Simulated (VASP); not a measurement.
MgO (vib):

```
Mg O
1.0
     0.00000    2.08035    2.08035
     2.08035    0.00000    2.08035
     2.08035    2.08035    0.00000
Mg O
1 1
Direct
  0.00000 0.00000 0.00000
  0.50000 0.50000 0.50000
```

Base run:

| Item | Value |
| --- | --- |
| Program | VASP 6.6.1 |
| Functional | LDA |
| Potentials or basis | VASP PAW LDA potentials, release 64 (Mg_sv, O) |
| Cutoff | 600 eV |
| k mesh | 8 × 8 × 8 |
| Occupations | gaussian, width 0.02 eV |
| Spin | no spin polarisation |

Its results: band gap on the k mesh 5.05 eV, direct; pressure 0.2 GPa.

The run is repeated on the same cell with these changes: potentials or basis from VASP PAW LDA potentials, release 64 (Mg_sv, O) to VASP PAW LDA potentials, release 64 (Mg, O); cutoff from 600 eV to 520 eV; further incar settings from ALGO = Normal; EDIFF = 1e-06; NBANDS = 15 to ALGO = Normal; EDIFF = 1e-06; NBANDS = 11; valence electrons from 16 to 8. What comes out?

Band gap on the k mesh 5.02 eV, direct; pressure -1.9 GPa.

Caveats: the cutoff is under 1.25 times the usual one of these potentials, so pressure, stress and relaxed cells hold a basis-set (Pulay) error (some runs).


Follow-up:

A setting needs another look in one of the VASP runs behind these results (MgO, LDA, 8×8×8 mesh, Mg_sv). ENCUT = 600 eV leaves little margin over the default cutoff (ENMAX) of the Mg_sv potential. An incomplete basis shows most in the stress, where it acts as a false pressure (Pulay stress), and so also in a relaxed cell. The usual choice for stresses is about 1.3 times the largest ENMAX.

So the calculation was run again with this line in the INCAR, and nothing else changed:

```
ENCUT = 650
```

|  | first run | second run |
| --- | --- | --- |
| pressure (GPa) | 0.20 | -0.19 |
| gap on the k mesh (eV) | 5.05 | 5.05 |

With the change the pressure falls by 0.39 GPa. As far as this setting goes, the second run's values are the better ones. The other settings and the input cell are as before, and weren't tested.

Both runs used VASP 6.6.1, the later one in a build with local bug fixes that don't change this comparison. The second took 8.5 s on one core of an Intel Xeon Platinum 8375C, on a shared host.

Command line of the runs:

```sh
mpirun -np 1 vasp_std > vasp.out
```
